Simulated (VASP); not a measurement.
Write the native input for VASP 6.6.1 that does the following.

```yaml
Task: relaxation of cell and atoms
Functional: PBE
Potentials_or_basis: VASP PAW PBE potentials, release 64 (Be, Cd, Se)
Cutoff: 520 eV
k_mesh: 5 × 5 × 2
Occupations: gaussian, width 0.05 eV
Spin: no spin polarisation
Further_INCAR_settings: PREC = Normal; LREAL = Auto; ALGO = Fast; EDIFF = 1e-05; ISYM = 0; IBRION = 2; EDIFFG = -0.03; NSW = 110; ISIF = 3
```

The structure of Be3CdSe4 lies in POSCAR:

```
Be3CdSe4
1.0
    3.7958315900     -0.0196909700      0.0204312500
   -0.0196909700      3.8481679500      0.0527305900
    0.0602594400      0.1555223100     10.9982004800
Be Cd Se
3 1 4
Direct
    0.4875066800      0.4664495000      0.2600135000
    0.5052746800      0.5137816900      0.7062469100
    0.9714310700      0.0224313200      0.5144290900
    0.9855333400      0.9926305600      0.9896224600
    0.5165495600      0.9790582600      0.3742411600
    0.9711901700      0.5123426700      0.6253407000
    0.4829788500      0.9969004800      0.8441233000
    0.0177275300      0.5690763300      0.1730964800
```

The cell was built by a generator and needn't be a form met in nature.

The input as run:

INCAR

```
PREC     = Normal         # precision mode
ENCUT    = 520            # plane-wave cutoff, eV
EDIFF    = 1E-5           # SCF threshold, eV
ISMEAR   = 0              # smearing method
SIGMA    = 0.05           # smearing width, eV
LREAL    = Auto         
LASPH    = T              # aspherical terms in the spheres
NELM     = 80             # most SCF steps
ALGO     = Fast           # electronic algorithm
ISIF     = 3              # what is computed and relaxed
LWAVE    = F              # write WAVECAR
LCHARG   = F              # write CHGCAR
GGA      = PE             # functional
IBRION   = 2              # ionic algorithm
NSW      = 110            # ionic steps
EDIFFG   = -0.03          # ionic threshold
ISYM     = 0
```

KPOINTS

```
Automatic mesh
0
Gamma
  5 5 2
```

Potentials or basis: VASP PAW PBE potentials, release 64 (Be, Cd, Se).

Command:

```sh
$ cat potpaw_PBE.64/Be/POTCAR potpaw_PBE.64/Cd/POTCAR potpaw_PBE.64/Se/POTCAR > POTCAR
$ mpirun -np 1 vasp_std > vasp.out
```

It gave:

| Quantity | Value |
| --- | --- |
| Relaxed volume | 20.06 Å³/atom |
| Relaxed cell | a = 3.791 Å, b = 3.790 Å, c = 11.166 Å, α = 90.00°, β = 89.92°, γ = 89.99° |
| Space group after relaxing (to 0.05 Å) | C2 (No. 5) |
| Energy gained by relaxing | 192.8 meV/atom |
| Ionic steps | 22 |
| Pressure after relaxing | 0.0 GPa |
| Largest force after relaxing | 0.024 eV/Å |
| Band gap on the k mesh | 2.15 eV, direct |

Caveat: an odd mesh through Γ misses points on the zone boundary, where band edges often lie.

Wall time 7.3 min on 1 thread of Intel(R) Xeon(R) Platinum 8488C (Sapphire Rapids), on a shared host, peak memory 0.23 GiB.

A closer look at the VASP input:

The output of the VASP run above holds a warning:

```
You have a (more or less) 'small supercell' and for smaller cells
it is recommended to use the reciprocal-space projection scheme!
The real-space optimization is not efficient for small cells and it
is also less accurate ...
Therefore, set LREAL=.FALSE. in the INCAR file.
```

LREAL = Auto evaluates the projectors on a real-space grid. That approximation is meant to save time in large cells, and LREAL = .FALSE. avoids its error.

The run was repeated with this line in the INCAR, all else as before:

```
LREAL = .FALSE.
```

The warning no longer appears.

|  | first run | second run |
| --- | --- | --- |
| relaxed volume per atom (Å³) | 20.06 | 20.08 |
| relaxed length of the first cell vector (Å) | 3.791 | 3.793 |
| relaxed length of the second cell vector (Å) | 3.790 | 3.792 |
| relaxed length of the third cell vector (Å) | 11.166 | 11.167 |
| gap on the k mesh (eV) | 2.15 | 2.15 |

Here the values hardly move, which could only be known by checking.

Both runs used VASP 6.6.1, the later one in a build with local bug fixes. The second took 6.4 min on one core of an Intel Xeon 6975P-C, on a shared host.
